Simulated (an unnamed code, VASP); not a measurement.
## Two plane-wave programs on Si3Ge

Contents of INCAR:

```
SYSTEM = Si3Ge
ALGO = Normal
EDIFF = 1E-7
EDIFFG = -0.01
ENCUT = 600
GGA = PE
IBRION = 2
ISIF = 3
ISMEAR = 0
LASPH = .TRUE.
LCHARG = .FALSE.
LREAL = .FALSE.
LWAVE = .FALSE.
NELM = 80
NSW = 100
PREC = Accurate
SIGMA = 0.1
```

Contents of KPOINTS:

```
k-points
0
G
  12 12 12
  0 0 0
```

The input POSCAR:

```
Si3Ge
1.0
    0.0000000000      3.1853913444      3.1853913444
    3.1853913444      0.0000000000      3.1853913444
    3.1853913444      3.1853913444      0.0000000000
Si Ge
3 1
Direct
    0.7500000000      0.7500000000      0.7500000000
    0.2500000000      0.2500000000      0.2500000000
    0.5000000000      0.5000000000      0.5000000000
    0.0000000000      0.0000000000      0.0000000000
```

Input for the unnamed code:

```yaml
crystal:
  lattice:
    - [0.0, 3.1853913444, 3.1853913444]
    - [3.1853913444, 0.0, 3.1853913444]
    - [3.1853913444, 3.1853913444, 0.0]
  atoms:
    - { symbol: Si, position: [0.75, 0.75, 0.75] }
    - { symbol: Si, position: [0.25, 0.25, 0.25] }
    - { symbol: Si, position: [0.5, 0.5, 0.5] }
    - { symbol: Ge, position: [0.0, 0.0, 0.0] }
basis:
  ecutwfc: 420
kpoints:
  mp_grid: { grid: [12, 12, 12] }
hamiltonian:
  xc: pbe
scf:
  occupations: { method: gaussian, width: 0.1 }
output:
  forces: true
  stress: true
  eigenvalues: true
  write_density: true
  write_potential: true
  elf: true
  volumetric_format: npy
relax:
  adjacent_minimum: "off"
  f_tol: 0.01
  max_steps: 80
  cell: { stress_tol: 0.05 }
```

Change from the starting cell: species swapped into the Fe3Ni type (Fm-3m, No. 225).

Alike in both runs: task relaxation of cell and atoms; functional PBE; k mesh 12 × 12 × 12; occupations gaussian, width 0.1 eV; no spin polarisation.

|  | VASP | unnamed code |
| --- | --- | --- |
| version | VASP 6.6.1 | unnamed code |
| potentials or method | VASP PAW PBE potentials, release 64 (Si, Ge_d), cutoff 600 eV | scalar-relativistic, plane waves, PAW |
| valence electrons in the cell | 26 | 26 |

```csv
,VASP,unnamed code,unnamed code less VASP
"gap on the k mesh at the Fermi level, each at its own relaxed structure (eV)",none,none,-
relaxed volume (Å³/atom),15.91,15.90,-0.001
relaxed cell length with the largest relative difference (Å),4.481,4.481,0.0000
```

A gap of «none» marks a metal or a gap that the smearing closes.

Noted on VASP's run: too few bands were computed for a metal, which may touch its energy and stress.

Cost of the runs:

- unnamed code: 24 s of wall time on 1 thread of an Arm Neoverse V1, started by `dft run input.yaml --threads 1 --pin off --max-ram 2560MiB --backend cpu --events-out ev --progress --plain --runs-dir out`.

Each run was timed once on a shared host, so it is rough. The unnamed code's time covers its whole relaxation, of 4 steps. The unnamed code was a development build.

Follow-up:

The output of the VASP run above holds a warning:

```
Your highest band is occupied at some k-points! Unless you are
performing a calculation for an insulator or semiconductor, without
unoccupied bands, you have included TOO FEW BANDS!! Please increase
the parameter NBANDS in file INCAR to ensure that the highest band
is unoccupied at all k-points. It is always recommended to include
a few unoccupied bands to accelerate the convergence of
molecular-dynamics runs (even for insulators or semiconductors),
since the presence of unoccupied bands improves wavefunction
prediction and helps to suppress 'band-crossings'.
```

With 17 bands the highest one wasn't always empty. A run without an empty band can't tell whether further states should be occupied, and if they should, its results are off.

So the calculation was run again with this line in the INCAR, and nothing else changed:

```
NBANDS = 24
```

The warning no longer appears.

|  | first run | second run |
| --- | --- | --- |
| relaxed volume per atom (Å³) | 15.91 | 15.91 |
| relaxed length of the first cell vector (Å) | 4.481 | 4.481 |

Here the values hardly move, which could only be known by checking.

Both runs used VASP 6.6.1, the later one in a build with local bug fixes.
